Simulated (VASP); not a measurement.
# Vacuum and the quasiparticle gap of a sheet of ZrSe2

Wanted: the quasiparticle gap of a sheet of ZrSe2, and how far the repeats disturb it.

Program: VASP 6.6.1. Level of theory: PBE; plane waves and PAW (Zr_sv, Se), in the first sound run; inputs show where later runs differ. Results are calculated unless marked as measured.

Report form: the programs' logs are mostly left out.

**1. Set-up**

The cell holds 3 atoms: 1 Zr and 2 Se. Cell: a = 4.315 Å, b = 4.315 Å, c = 12.000 Å, α = 90.0°, β = 90.0°, γ = 120.0°. Vacuum lies along c.

Coordinates:

```xyz
3
Lattice="4.3154 0.0000 0.0000 -2.1577 3.7372 0.0000 0.0000 0.0000 12.0000" Properties=species:S:1:pos:R:3
Zr    0.0000    0.0000    6.0000
Se    0.0000    2.4915    7.7535
Se    2.1577    1.2457    4.2465
```

**2. Relaxation**

The atoms are relaxed first inside the given cell, which is kept (ISIF = 2), since band edges depend on the positions.

INCAR

```
SYSTEM = ZrSe2
PREC = Accurate
ENCUT = 400
EDIFF = 1E-06
NELM = 100
ISMEAR = 0
SIGMA = 0.05
LREAL = .FALSE.
ALGO = Normal
GGA = PE
NBANDS = 18
LASPH = .TRUE.
LWAVE = .FALSE.
LCHARG = .FALSE.
KPAR = 4
IBRION = 2
NSW = 60
ISIF = 2
EDIFFG = -0.01
```

POSCAR

```
ZrSe2
1.0
    4.3153998800      0.0000000000      0.0000000000
   -2.1576999400      3.7372459236      0.0000000000
    0.0000000000      0.0000000000     12.0000000000
Zr Se
1 2
Direct
    0.0000000000      0.0000000000      0.5000000000
    0.3333333333      0.6666666667      0.6461259232
    0.6666666667      0.3333333333      0.3538740768
```

KPOINTS

```
Automatic mesh
0
Gamma
6 6 1
0 0 0
```

PAW data sets: Zr_sv and Se (PBE family, release 64).

Run with:

```
$ mpirun -np 8 vasp_std
```

It took 13 s on 8 MPI ranks of Intel Xeon 6975P-C (Granite Rapids), shared host; peak memory 1.5 GiB.

The run keeps the 12 symmetry operations of its start, so it cannot find a distortion of lower symmetry.

Relaxation path:

```csv
step,energy less that of the first step (eV),largest force (eV/Å)
1,0.0000,2.2227
2,-0.4261,1.7419
3,-1.0239,0.1101
4,-1.0261,0.0074
```

The atoms that moved most (Å):

```csv
atom,dx,dy,dz,length
Se2,0.000,0.000,-0.445,0.445
Se3,0.000,0.000,0.445,0.445
```

The relaxed structure:

```cif
data_structure
_symmetry_space_group_name_H-M 'P 1'
_symmetry_Int_Tables_number 1
_cell_length_a 4.3154
_cell_length_b 4.3154
_cell_length_c 12.0000
_cell_angle_alpha 90.000
_cell_angle_beta 90.000
_cell_angle_gamma 120.000
_cell_volume 193.53
loop_
_atom_site_label
_atom_site_type_symbol
_atom_site_fract_x
_atom_site_fract_y
_atom_site_fract_z
_atom_site_occupancy
Zr1 Zr 0.00000 0.00000 0.50000 1
Se2 Se 0.33333 0.66667 0.60908 1
Se3 Se 0.66667 0.33333 0.39092 1
```

Numbers from this step:

| Item | Value |
| --- | --- |
| free energy (TOTEN) | -18.77 eV |
| Fermi energy | -1.662 eV |

At PBE, with these data sets, the largest force is down to 0.0074 eV/Å. The lattice constant was typed and isn't relaxed: the sheet is stretched, by 5.8 N/m.

**3. Ground state**

This step: PBE; plane waves and PAW (Zr_sv_GW, Se_GW) (VASP 6.6.1).

The orbitals come from a self-consistent PBE run with a tight EDIFF and a narrow smearing. KPOINTS_OPT adds the bands along a path, which shows whether the mesh holds the band edges.

INCAR

```
SYSTEM = ZrSe2
PREC = Accurate
ENCUT = 370
EDIFF = 1E-08
NELM = 100
ISMEAR = 0
SIGMA = 0.01
LREAL = .FALSE.
ALGO = Normal
GGA = PE
NBANDS = 18
LASPH = .TRUE.
LORBIT = 11
LWAVE = .TRUE.
LCHARG = .FALSE.
KPAR = 8
```

POSCAR

```
ZrSe2
1.0
    4.3153998800      0.0000000000      0.0000000000
   -2.1576999400      3.7372459236      0.0000000000
    0.0000000000      0.0000000000     12.0000000000
Zr Se
1 2
Direct
    0.0000000000      0.0000000000      0.5000000000
    0.3333333333      0.6666666667      0.6090785233
    0.6666666667      0.3333333333      0.3909214767
```

KPOINTS

```
Automatic mesh
0
Gamma
9 9 1
0 0 0
```

KPOINTS_OPT

```
Line mode
12
Line-mode
Reciprocal
  0.00000000   0.00000000   0.00000000 GAMMA
  0.50000000   0.00000000   0.00000000 M

  0.50000000   0.00000000   0.00000000 M
  0.33333333   0.33333333   0.00000000 K

  0.33333333   0.33333333   0.00000000 K
  0.00000000   0.00000000   0.00000000 GAMMA

  0.00000000   0.00000000   0.00000000 GAMMA
  0.00000000   0.00000000   0.50000000 A

  0.00000000   0.00000000   0.50000000 A
  0.50000000   0.00000000   0.50000000 L

  0.50000000   0.00000000   0.50000000 L
  0.33333333   0.33333333   0.50000000 H

  0.33333333   0.33333333   0.50000000 H
  0.00000000   0.00000000   0.50000000 A

  0.50000000   0.00000000   0.50000000 L
  0.50000000   0.00000000   0.00000000 M

  0.33333333   0.33333333   0.00000000 K
  0.33333333   0.33333333   0.50000000 H
```

Potentials, in the order of the species: Zr_sv_GW and Se_GW (PBE family, release 64).

Run with:

```
$ mpirun -np 8 vasp_std
```

Wall time 24 s (8 MPI ranks); peak memory 2.4 GiB; 3 min of CPU time.

This step gave:

| Quantity | Value |
| --- | --- |
| free energy (TOTEN) | -20.52 eV |
| Fermi energy | -1.809 eV |
| least gap on mesh and path | 0.9666 eV |
| least direct gap on mesh and path | 1.288 eV |

The highest empty bands on the path are converged less tightly, to about 0.1 eV. The electronic bands at the labelled points (eV, zero at the valence-band top; v1 is the highest filled band, c1 the lowest empty one):

```csv
point,v4,v3,v2,v1,c1,c2,c3,c4
Γ,-2.85,-0.34,-0.33,-0.33,0.97,0.97,1.87,4.37
0.45 of the way,-2.60,-1.61,-1.02,-0.06,1.24,1.64,2.16,3.24
M,-2.19,-1.54,-1.42,-0.66,1.23,1.54,1.68,3.88
0.55 of the way,-2.30,-1.74,-1.23,-0.83,1.23,1.81,1.87,3.75
K,-2.84,-1.24,-1.24,-1.21,1.12,2.02,2.02,3.63
0.45 of the way,-2.49,-1.69,-1.46,-0.12,1.40,1.88,1.89,3.40
Γ,-2.85,-0.34,-0.33,-0.33,0.97,0.97,1.87,4.37
0.45 of the way,-2.85,-0.34,-0.33,-0.33,0.97,0.97,1.87,4.43
A,-2.85,-0.34,-0.33,-0.33,0.97,0.97,1.87,4.51
0.45 of the way,-2.60,-1.61,-1.02,-0.06,1.24,1.64,2.16,3.23
L,-2.19,-1.54,-1.42,-0.66,1.23,1.54,1.68,3.88
0.55 of the way,-2.30,-1.74,-1.23,-0.83,1.23,1.81,1.87,3.75
H,-2.84,-1.24,-1.24,-1.21,1.12,2.02,2.02,3.63
0.55 of the way,-2.56,-1.67,-1.29,-0.01,1.34,1.75,2.06,3.31
A,-2.85,-0.34,-0.33,-0.33,0.97,0.97,1.87,4.52
jump to L,-2.19,-1.54,-1.42,-0.66,1.23,1.54,1.68,3.88
0.45 of the way,-2.19,-1.54,-1.42,-0.66,1.23,1.54,1.68,3.88
M,-2.19,-1.54,-1.42,-0.66,1.23,1.54,1.68,3.88
jump to K,-2.84,-1.24,-1.24,-1.21,1.12,2.02,2.02,3.63
0.45 of the way,-2.84,-1.24,-1.24,-1.21,1.12,2.02,2.02,3.63
H,-2.84,-1.24,-1.24,-1.21,1.12,2.02,2.02,3.63
```

The cell has a gap of 0.967 eV on mesh and path; the in-plane stress times the cell height is -5.8 N/m (compression positive), so the typed lattice constant isn't this level's equilibrium. Spin-orbit coupling is left out, which can shift or reorder these edges.

(Continued.)

[Lines on the potential files, build, host, timing and source positions are cut from VASP's logs without a mark.]

[Logs are printed without paths, hosts, clocks, repeated set-up lines and the standing remarks that a program may print on its own settings, such as how far it seeks lower states.]

[Hosts, paths, dates, database ids (printed as entryN), source tags and the programs' standing remarks are cut or masked in the printed files.]

[Pressures printed for these runs are not shown converged in the cutoff: they can be off by several GPa and have the wrong sign.]

[In band tables of VASP the shares of atoms and orbitals are scaled to a sum of 1 inside the atoms' spheres.]
